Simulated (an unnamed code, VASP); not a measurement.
**Cross-check of HCl between VASP and the unnamed code**

One calculation is typed for both programs; each brings its own data sets. How far apart do they land? The cell is taken from a series of runs on this material, whose earlier steps may have relaxed, scaled, displaced or heated it; both programs get it as it stands.

Calculated with the unnamed code; plane waves, with VASP 6.6.1 beside it; zone-centre phonons at PBEsol.

## 1. The structure

The structure is tetragonal, space group I4/mmm (No. 139). Conventional cell: a = 5.328 Å, b = 5.328 Å, c = 3.067 Å, α = 90.00°, β = 90.00°, γ = 90.00°. Nearest to H lie 2 Cl at 1.53 Å. Cl has 2 H at 1.53 Å nearest. Farther neighbours and most contacts between anions are not listed.

As a file:

```cif
data_structure
_symmetry_space_group_name_H-M 'P 1'
_symmetry_Int_Tables_number 1
_cell_length_a 5.3283
_cell_length_b 4.0679
_cell_length_c 4.0677
_cell_angle_alpha 81.829
_cell_angle_beta 49.087
_cell_angle_gamma 49.084
_cell_volume 43.54
loop_
_atom_site_label
_atom_site_type_symbol
_atom_site_fract_x
_atom_site_fract_y
_atom_site_fract_z
_atom_site_occupancy
H1 H 0.00000 0.00000 0.00000 1
Cl2 Cl 0.50000 0.50000 0.50000 1
```

## 2. VASP: zone-centre phonons, PBEsol

Second derivatives magnify differences that forces hide, and they need a tight electronic threshold.

Lines of VASP's logs that name or quote its potential files are left out.

File INCAR:

```
SYSTEM = HCl
PREC = Accurate
ENCUT = 500
EDIFF = 1E-08
NELM = 120
ISMEAR = 0
SIGMA = 0.01
LREAL = .FALSE.
ALGO = Normal
GGA = PS
NBANDS = 10
LORBIT = 11
LWAVE = .FALSE.
LCHARG = .FALSE.
ISIF = 2
IBRION = 8
LEPSILON = .TRUE.
LASPH = .TRUE.
GGA_COMPAT = .FALSE.
EFERMI = MIDGAP
KPAR = 2
```

File POSCAR:

```
HCl
1.0
    0.0000000000      3.7675981590      3.7677631685
    1.5335276855      0.0000000000      3.7677631685
    1.5335276855      3.7675981590      0.0000000000
H Cl
1 1
Direct
    0.0000000000      0.0000000000      0.0000000000
    0.5000000000      0.5000000000      0.5000000000
```

File KPOINTS:

```
Automatic mesh
0
Gamma
8 8 8
0 0 0
```

The projector-augmented-wave data sets are H and Cl (PBE family, release 64).

Started as:

```bash
$ mpirun -np 2 vasp_std
```

Numbers of over 12 decimals in the logs are rounded to 6 here.

The program printed:

```text
[banner, memory and clock lines left out]
running    2 mpi-ranks, on    1 nodes
 distrk:  each k-point on    1 cores,    2 groups
 distr:  one band on    1 cores,    1 groups

 POSCAR found type information on POSCAR H Cl
 POSCAR found :  2 types and       2 ions
|                                                                             |
|               ----> ADVICE to this user running VASP <----                  |
|                                                                             |
|     You enforced a specific xc type in the INCAR file but a different       |
|     [... a line on the potential file left out ...]
|     I HOPE YOU KNOW WHAT YOU ARE DOING!                                     |
|                                                                             |

 LDA part: xc-table for (Slater+PW92), standard interpolation
 POSCAR, INCAR and KPOINTS ok, starting setup
 FFT: planning ... GRIDC
 FFT: planning ... GRID_SOFT
 FFT: planning ... GRID
 WAVECAR not read
 entering main loop
       N       E                     dE             d eps       ncg     rms          rms(c)
DAV:   1     0.311896224327E+02    0.31190E+02   -0.30642E+03  1924   0.592E+02
DAV:   2    -0.390439230347E+01   -0.35094E+02   -0.34036E+02  2372   0.114E+02
DAV:   3    -0.578349036519E+01   -0.18791E+01   -0.18772E+01  2326   0.304E+01
DAV:   4    -0.579778626322E+01   -0.14296E-01   -0.14295E-01  2566   0.309E+00
DAV:   5    -0.579790717554E+01   -0.12091E-03   -0.12091E-03  2532   0.240E-01    0.453E+00
DAV:   6    -0.574869461150E+01    0.49213E-01   -0.11412E-01  2204   0.162E+00    0.295E+00
DAV:   7    -0.574788958367E+01    0.80503E-03   -0.60860E-02  2230   0.131E+00    0.786E-01
DAV:   8    -0.574851496301E+01   -0.62538E-03   -0.62616E-03  2342   0.457E-01    0.733E-02
DAV:   9    -0.574859119625E+01   -0.76233E-04   -0.12095E-04  2346   0.775E-02    0.258E-02
DAV:  10    -0.574862478068E+01   -0.33584E-04   -0.30121E-05  2256   0.366E-02    0.685E-03
DAV:  11    -0.574862531564E+01   -0.53496E-06   -0.89686E-07  2766   0.681E-03    0.467E-03
DAV:  12    -0.574862555428E+01   -0.23863E-06   -0.25977E-07  2176   0.325E-03    0.313E-04
DAV:  13    -0.574862556231E+01   -0.80323E-08   -0.11740E-08  2684   0.721E-04
   1 F= -.57486256E+01 E0= -.57486256E+01  d E =0.000000E+00
 Linear response reoptimize wavefunctions to high precision
DAV:   1    -0.574862557192E+01   -0.96076E-08   -0.14895E-09  2190   0.285E-04
DAV:   2    -0.574862557191E+01    0.69917E-11   -0.84443E-12  1450   0.248E-05
 Linear response G [H, r] |phi>, progress :
  Direction:   1
       N       E                     dE             d eps       ncg     rms
RMM:   1    -0.300526279646E+02   -0.30053E+02   -0.70472E+01  4103   0.409E+01
RMM:   2    -0.309596014436E+02   -0.90697E+00   -0.79767E-01  3148   0.720E+00
RMM:   3    -0.309760083896E+02   -0.16407E-01   -0.22922E-02  3266   0.120E+00
RMM:   4    -0.309767101872E+02   -0.70180E-03   -0.42191E-04  3365   0.175E-01
RMM:   5    -0.309767286401E+02   -0.18453E-04   -0.14607E-05  3428   0.308E-02
RMM:   6    -0.309767296223E+02   -0.98220E-06    0.21995E-06  3535   0.660E-03
RMM:   7    -0.309767296637E+02   -0.41400E-07    0.28704E-06  3576   0.215E-03
RMM:   8    -0.309767296674E+02   -0.37758E-08    0.28904E-06  3256   0.136E-03
RMM:   9    -0.309767296689E+02   -0.14517E-08    0.29539E-06  3138   0.122E-03
RMM:  10    -0.309767296766E+02   -0.77112E-08    0.35571E-06  2928   0.119E-03
RMM:  11    -0.309767297296E+02   -0.53024E-07    0.69023E-06  2824   0.118E-03
RMM:  12    -0.309767296904E+02    0.39230E-07    0.21780E-05  2592   0.117E-03
 Linear response G [H, r] |phi>, progress :
  Direction:   2
       N       E                     dE             d eps       ncg     rms
RMM:   1    -0.277362567568E+02   -0.27736E+02    0.46077E+01  3819   0.493E+01
RMM:   2    -0.290950966527E+02   -0.13588E+01   -0.96414E-01  3345   0.829E+00
RMM:   3    -0.291234840487E+02   -0.28387E-01   -0.31560E-02  3314   0.124E+00
RMM:   4    -0.291245438827E+02   -0.10598E-02   -0.15583E-03  3495   0.246E-01
RMM:   5    -0.291245896673E+02   -0.45785E-04   -0.15308E-05  3594   0.388E-02
RMM:   6    -0.291245901265E+02   -0.45929E-06    0.22291E-05  3704   0.712E-03
RMM:   7    -0.291245901713E+02   -0.44765E-07    0.22961E-05  3756   0.269E-03
RMM:   8    -0.291245901716E+02   -0.31971E-09    0.22964E-05  3496   0.192E-03
RMM:   9    -0.291245901622E+02    0.94822E-08    0.24244E-05  3329   0.180E-03
RMM:  10    -0.291245901672E+02   -0.50263E-08    0.25562E-05  3203   0.178E-03
RMM:  11    -0.291245904125E+02   -0.24532E-06    0.29284E-05  3143   0.176E-03
 Linear response G [H, r] |phi>, progress :
  Direction:   3
       N       E                     dE             d eps       ncg     rms
RMM:   1    -0.277351663860E+02   -0.27735E+02    0.46088E+01  3818   0.493E+01
[...]
RMM:  10    -0.122558030144E+00    0.63472E-05   -0.17242E-08  3631   0.767E-04    0.553E-05
RMM:  11    -0.122557284911E+00    0.74523E-06   -0.24232E-10  3548   0.222E-04    0.367E-05
RMM:  12    -0.122556767374E+00    0.51754E-06    0.44313E-10  3202   0.937E-05    0.771E-06
 change of polarisation eV/A/(eV/A) component  2 :     0.027     0.214    -0.013
 dielectric tensor                  component  2 :     0.113     1.889    -0.056
 Linear response to external field, progress :
[...]
RMM:   1    -0.127654114734E-01   -0.12765E-01   -0.77382E-03  3632   0.677E-01
RMM:   2    -0.127046408984E-01    0.60771E-04   -0.36241E-04  3062   0.134E-01    0.107E-01
RMM:   3    -0.126915649721E-01    0.13076E-04   -0.31064E-05  3136   0.354E-02    0.613E-02
RMM:   4    -0.127215629857E-01   -0.29998E-04   -0.19465E-05  3055   0.292E-02    0.103E-02
RMM:   5    -0.127161286186E-01    0.54344E-05   -0.12143E-06  3221   0.784E-03    0.110E-03
RMM:   6    -0.127079811836E-01    0.81474E-05   -0.74826E-08  3301   0.206E-03    0.340E-04
RMM:   7    -0.127043206892E-01    0.36605E-05   -0.16941E-08  3108   0.865E-04    0.109E-04
RMM:   8    -0.127048650318E-01   -0.54434E-06   -0.12250E-09  3412   0.243E-04    0.371E-05
RMM:   9    -0.127050067470E-01   -0.14172E-06   -0.13737E-10  3633   0.618E-05    0.587E-06
RMM:  10    -0.127050133355E-01   -0.65885E-08   -0.68647E-11  3512   0.310E-05    0.132E-06
 first order change of Fermi-energy   0.40718E-04
 force on displaced ion       1 direction 2 :   0.000   2.942   0.000
 Born effective charge ion    1 direction 2 :   0.000   0.253   0.000
 Linear response progress:
  Degree of freedom:   3/  6
       N       E                     dE             d eps       ncg     rms          rms(c)
RMM:   1    -0.127654504419E-01   -0.12765E-01   -0.77382E-03  3632   0.677E-01
RMM:   2    -0.127046752881E-01    0.60775E-04   -0.36246E-04  3068   0.134E-01    0.107E-01
RMM:   3    -0.126916118182E-01    0.13063E-04   -0.31117E-05  3137   0.355E-02    0.613E-02
RMM:   4    -0.127216087578E-01   -0.29997E-04   -0.19491E-05  3054   0.292E-02    0.103E-02
RMM:   5    -0.127161778891E-01    0.54309E-05   -0.12138E-06  3223   0.785E-03    0.110E-03
RMM:   6    -0.127080257978E-01    0.81521E-05   -0.74394E-08  3304   0.207E-03    0.340E-04
RMM:   7    -0.127043732993E-01    0.36525E-05   -0.17144E-08  3105   0.864E-04    0.109E-04
RMM:   8    -0.127049185986E-01   -0.54530E-06   -0.14819E-09  3421   0.246E-04    0.365E-05
RMM:   9    -0.127050580824E-01   -0.13948E-06   -0.44465E-10  3649   0.650E-05    0.592E-06
RMM:  10    -0.127050647631E-01   -0.66807E-08   -0.41264E-10  3510   0.346E-05    0.131E-06
 first order change of Fermi-energy   0.28938E-04
 force on displaced ion       1 direction 3 :   0.000   0.000   2.942
 Born effective charge ion    1 direction 3 :   0.000   0.000   0.253
 Linear response progress:
  Degree of freedom:   4/  6
       N       E                     dE             d eps       ncg     rms          rms(c)
RMM:   1    -0.176903678670E+00   -0.17690E+00    0.50783E-02  3658   0.296E+00
RMM:   2    -0.185663113321E+00   -0.87594E-02   -0.20010E-03  2981   0.392E-01    0.410E-01
RMM:   3    -0.186819544597E+00   -0.11564E-02   -0.42792E-04  2810   0.121E-01    0.224E-01
[... 3 lines left out ...]
RMM:   7    -0.188305517437E+00   -0.20403E-04   -0.88407E-08  3087   0.223E-03    0.745E-04
RMM:   8    -0.188309196298E+00   -0.36789E-05   -0.19732E-08  3500   0.443E-04    0.484E-05
RMM:   9    -0.188309080961E+00    0.11534E-06   -0.19413E-08  3420   0.230E-04    0.169E-05
RMM:  10    -0.188309451981E+00   -0.37102E-06   -0.28887E-08  3506   0.141E-04    0.830E-06
RMM:  11    -0.188309427654E+00    0.24328E-07   -0.11676E-07  3839   0.122E-04    0.170E-06
RMM:  12    -0.188309415946E+00    0.11707E-07   -0.11917E-07  3686   0.118E-04    0.238E-07
RMM:  13    -0.188309414707E+00    0.12395E-08   -0.64399E-08  3366   0.117E-04    0.577E-07
 first order change of Fermi-energy   0.19020E-02
 force on displaced ion       2 direction 1 :  14.487   0.000   0.000
 Born effective charge ion    2 direction 1 :  -7.934   0.000   0.000
 Linear response progress:
  Degree of freedom:   5/  6
       N       E                     dE             d eps       ncg     rms          rms(c)
RMM:   1    -0.198243052505E+00   -0.19824E+00   -0.16644E-03  3844   0.274E+00
RMM:   2    -0.198453355868E+00   -0.21030E-03   -0.13180E-03  3000   0.295E-01    0.103E-01
RMM:   3    -0.198798765373E+00   -0.34541E-03   -0.33560E-05  3150   0.436E-02    0.639E-02
RMM:   4    -0.199228406034E+00   -0.42964E-03   -0.17829E-05  3039   0.277E-02    0.855E-03
RMM:   5    -0.199178338100E+00    0.50068E-04   -0.11643E-06  3279   0.688E-03    0.227E-03
RMM:   6    -0.199183439474E+00   -0.51014E-05   -0.41184E-08  3435   0.121E-03    0.118E-03
RMM:   7    -0.199186456625E+00   -0.30172E-05   -0.42067E-08  2963   0.100E-03    0.853E-05
RMM:   8    -0.199186479194E+00   -0.22569E-07   -0.18959E-08  3540   0.348E-04    0.103E-04
RMM:   9    -0.199186676922E+00   -0.19773E-06   -0.18316E-08  3478   0.191E-04    0.115E-05
RMM:  10    -0.199186728359E+00   -0.51437E-07   -0.17804E-08  3809   0.140E-04    0.526E-06
RMM:  11    -0.199186699019E+00    0.29339E-07   -0.19247E-07  3684   0.133E-04    0.173E-06
RMM:  12    -0.199186712762E+00   -0.13743E-07   -0.15852E-07  3822   0.128E-04    0.737E-07
RMM:  13    -0.199186711435E+00    0.13274E-08   -0.33840E-08  3564   0.128E-04    0.348E-07
 first order change of Fermi-energy   0.11117E-02
 force on displaced ion       2 direction 2 :   0.000   2.941   0.000
 Born effective charge ion    2 direction 2 :   0.000  -0.253   0.000
 Linear response progress:
  Degree of freedom:   6/  6
       N       E                     dE             d eps       ncg     rms          rms(c)
RMM:   1    -0.198245910430E+00   -0.19825E+00   -0.16639E-03  3845   0.274E+00
RMM:   2    -0.198456190311E+00   -0.21028E-03   -0.13178E-03  3004   0.295E-01    0.103E-01
RMM:   3    -0.198801545583E+00   -0.34536E-03   -0.33578E-05  3149   0.436E-02    0.639E-02
RMM:   4    -0.199231236856E+00   -0.42969E-03   -0.17950E-05  3038   0.278E-02    0.854E-03
RMM:   5    -0.199181022104E+00    0.50215E-04   -0.11699E-06  3280   0.689E-03    0.229E-03
RMM:   6    -0.199186180325E+00   -0.51582E-05   -0.39658E-08  3447   0.121E-03    0.119E-03
RMM:   7    -0.199189208068E+00   -0.30277E-05   -0.40358E-08  2980   0.100E-03    0.858E-05
RMM:   8    -0.199189212519E+00   -0.44502E-08   -0.17152E-08  3527   0.343E-04    0.103E-04
 first order change of Fermi-energy   0.98062E-03
 force on displaced ion       2 direction 3 :   0.000   0.000   2.938
 Born effective charge ion    2 direction 3 :   0.000   0.000  -0.253
 Born effective charges drift removed
 Linear response finished
```

OUTCAR, selected parts (step 2):

```text
ion  position               nearest neighbor table
   1  0.000  0.000  0.000-   2 1.53   2 1.53
   2  0.500  0.500  0.500-   1 1.53   1 1.53

  LATTYP: Found a face centered orthorhombic cell.
 ALAT       =     3.0670553710
 B/A-ratio  =     2.4568178290
 C/A-ratio  =     2.4569254303

 Subroutine GETGRP returns: Found  8 space group operations
 (whereof  8 operations were pure point group operations)

The static configuration has the point symmetry D_2h.

 Found     95 irreducible k-points:

   k-points           NKPTS =     95   k-points in BZ     NKDIM =     95   number of bands    NBANDS=     10

   dimension x,y,z NGX =    40 NGY =   30 NGZ =   30
   dimension x,y,z NGXF=    80 NGYF=   60 NGZF=   60

   ENCUT  =  500.0 eV  36.75 Ry    6.06 a.u.   9.71  7.42  7.42*2*pi/ulx,y,z

   NELECT =       8.0000    total number of electrons

 k-points in reciprocal lattice and weights: Automatic mesh
   0.00000000  0.00000000  0.00000000       0.002
   0.12500000  0.00000000  0.00000000       0.016
   0.25000000  0.00000000  0.00000000       0.016
   0.37500000 -0.00000000  0.00000000       0.016
   0.50000000  0.00000000  0.00000000       0.008
   0.12500000  0.12500000  0.00000000       0.004
   0.25000000  0.12500000  0.00000000       0.016
   0.37500000  0.12500000  0.00000000       0.016
   0.50000000  0.12500000  0.00000000       0.016
[...]
-0.12500000  0.37500000  0.50000000       0.004
   0.00000000  0.50000000  0.50000000       0.002

 average (electrostatic) potential at core
       1 -39.4270       2 -96.8308

  Total       -0.0959742     -0.0248638     -0.0248909      0.0000000      0.0000000      0.0000000
  in kB       -3.5317939     -0.9149718     -0.9159711      0.0000000      0.0000000      0.0000000
  external PRESSURE =      -1.7875789 kB  Pullay stress =       0.0000000 kB

  energy-cutoff  :      500.00
  volume of cell :       43.54
      direct lattice vectors                 reciprocal lattice vectors
     0.000000000  3.767598159  3.767763169    -0.326045630  0.132710544  0.132704732
     1.533527685  0.000000000  3.767763169     0.326045630 -0.132710544  0.132704732
     1.533527685  3.767598159  0.000000000     0.326045630  0.132710544 -0.132704732

 POSITION                                       TOTAL-FORCE (eV/Angst)
 -----------------------------------------------------------------------------------
      0.00000      0.00000      0.00000         0.000000     -0.000000      0.000000
      1.53353      3.76760      3.76776        -0.000000      0.000000     -0.000000
 -----------------------------------------------------------------------------------
    total drift:                               -0.000000     -0.000000      0.000000

 MACROSCOPIC STATIC DIELECTRIC TENSOR (including local field effects in DFT)
 ------------------------------------------------------
          10.352341     0.000000     0.000000
           0.000000     1.888800     0.000000
           0.000000     0.000000     1.888766
 ------------------------------------------------------

 PIEZOELECTRIC TENSOR (including local field effects)  for field in x, y, z        (C/m^2)
          XX          YY          ZZ          XY          YZ          ZX
  --------------------------------------------------------------------------------
  x     0.00000     0.00000     0.00000     0.00000     0.00000     0.00000
  y     0.00000     0.00000     0.00000     0.00000     0.00000     0.00000
  z     0.00000     0.00000     0.00000     0.00000     0.00000     0.00000

 BORN EFFECTIVE CHARGES (including local field effects) (in |e|, cummulative output)
 ---------------------------------------------------------------------------------
 ion    1
    1     7.50688     0.00000     0.00000
    2     0.00000     0.25282     0.00000
    3     0.00000     0.00000     0.25281
 ion    2
    1    -7.50688     0.00000     0.00000
    2     0.00000    -0.25282     0.00000
    3     0.00000     0.00000    -0.25281

 Eigenvectors and eigenvalues of the dynamical matrix
 ----------------------------------------------------

   1 f  =    0.002662 THz     0.016724 2PiTHz    0.088787 cm-1     0.011008 meV
             X         Y         Z           dx          dy          dz
      0.000000  0.000000  0.000000     0.000000    0.000000   -0.165531
      1.533528  3.767598  3.767763     0.000000    0.000000   -0.986205

   2 f  =    0.000879 THz     0.005520 2PiTHz    0.029306 cm-1     0.003633 meV
             X         Y         Z           dx          dy          dz
      0.000000  0.000000  0.000000     0.165642   -0.000000    0.000000
      1.533528  3.767598  3.767763     0.986186   -0.000000    0.000000

   3 f  =    0.000695 THz     0.004368 2PiTHz    0.023190 cm-1     0.002875 meV
             X         Y         Z           dx          dy          dz
      0.000000  0.000000  0.000000    -0.000000   -0.165603    0.000000
      1.533528  3.767598  3.767763    -0.000000   -0.986193    0.000000

   4 f/i=   27.188717 THz   170.831748 2PiTHz  906.917982 cm-1   112.443448 meV
             X         Y         Z           dx          dy          dz
      0.000000  0.000000  0.000000     0.000000    0.000000   -0.986205
      1.533528  3.767598  3.767763     0.000000    0.000000    0.165531

   5 f/i=   27.189005 THz   170.833555 2PiTHz  906.927574 cm-1   112.444638 meV
             X         Y         Z           dx          dy          dz
      0.000000  0.000000  0.000000     0.000000   -0.986193    0.000000
      1.533528  3.767598  3.767763     0.000000    0.165603    0.000000

   6 f/i=   60.331321 THz   379.072872 2PiTHz 2012.436263 cm-1   249.510184 meV
             X         Y         Z           dx          dy          dz
      0.000000  0.000000  0.000000    -0.986186   -0.000000    0.000000
      1.533528  3.767598  3.767763     0.165642   -0.000000    0.000000

 MACROSCOPIC STATIC DIELECTRIC TENSOR IONIC CONTRIBUTION
 ------------------------------------------------------
           0.000000     0.000000     0.000000
           0.000000     0.000000     0.000000
           0.000000     0.000000     0.000000
 ------------------------------------------------------

 ELASTIC MODULI CONTR FROM IONIC RELAXATION (kBar)
 Direction    XX          YY          ZZ          XY          YZ          ZX
 --------------------------------------------------------------------------------
 XX           0.0000      0.0000      0.0000      0.0000      0.0000      0.0000
 YY           0.0000      0.0000      0.0000      0.0000      0.0000      0.0000
 ZZ           0.0000      0.0000      0.0000      0.0000      0.0000      0.0000
 XY           0.0000      0.0000      0.0000      0.0000      0.0000      0.0000
 YZ           0.0000      0.0000      0.0000      0.0000      0.0000      0.0000
 ZX           0.0000      0.0000      0.0000      0.0000      0.0000      0.0000
 --------------------------------------------------------------------------------

 PIEZOELECTRIC TENSOR IONIC CONTR  for field in x, y, z        (C/m^2)
          XX          YY          ZZ          XY          YZ          ZX
  --------------------------------------------------------------------------------
  x     0.00000     0.00000     0.00000     0.00000     0.00000     0.00000
  y     0.00000     0.00000     0.00000     0.00000     0.00000     0.00000
  z     0.00000     0.00000     0.00000     0.00000     0.00000     0.00000
```

## Correction: too coarse a k mesh for the dielectric tensor

The dielectric tensor of VASP's phonon run in step 2 comes from a 8×8×8 mesh. It converges far more slowly with the k mesh than the energy does, because the transitions with the least energy weigh most and often lie in a small part of the zone. VASP doesn't warn of that, so only denser meshes can show it.

The rerun has a denser mesh (without the modes, to save time). Changes to INCAR:

```diff
-IBRION = 8
-KPAR = 2
+KPAR = 1
```

KPOINTS:

```
Automatic mesh
0
Gamma
32 32 32
0 0 0
```

VASP rounds the bands to 16 for these ranks. The runs side by side:

| run | k mesh | ε∞ xx | ε∞ yy | Born charge xx of the first H (e) | Born charge xx of the first Cl (e) |
| --- | --- | --- | --- | --- | --- |
| first run | 8×8×8 | 10.352 | 1.889 | 7.507 | -7.507 |
| the same again | 8×8×8 | 10.352 | 1.889 | 7.507 | -7.507 |
| test | 12×12×12 | 8.219 | 1.888 | 6.400 | -6.400 |
| test | 16×16×16 | 7.602 | 1.888 | 6.158 | -6.158 |
| test | 24×24×24 | 7.385 | 1.888 | 6.093 | -6.093 |
| rerun | 32×32×32 | 7.371 | 1.888 | 6.090 | -6.090 |

The last step of the series changes these results by at most 0.015 in ε∞ and 0.003 e, which is about how well the rerun is converged in this setting. The first run was on 2 MPI ranks of Intel Xeon Platinum 8488C (Sapphire Rapids), shared host. The new runs used another build of VASP 6.6.1, on 8 MPI ranks of AMD EPYC (Zen 4) in a virtual machine, shared host.

ε∞ xx goes from 10.352 to 7.371 (-28.8 %), the Born charge xx of the first H goes from 7.507 to 6.090 e (-18.9 %) and the Born charge xx of the first Cl goes from -7.507 to -6.090 e (-18.9 %). The new values replace the first ones. The other numbers above are still those of the first settings.

[end of part 1 of 2]

[Lines on the potential files, build, host, timing and source positions are cut from VASP's logs without a mark.]

[Logs are printed without paths, hosts, clocks, repeated set-up lines and the standing remarks that a program may print on its own settings, such as how far it seeks lower states.]

[Hosts, paths, dates, database ids (printed as entryN), source tags and the programs' standing remarks are cut or masked in the printed files.]
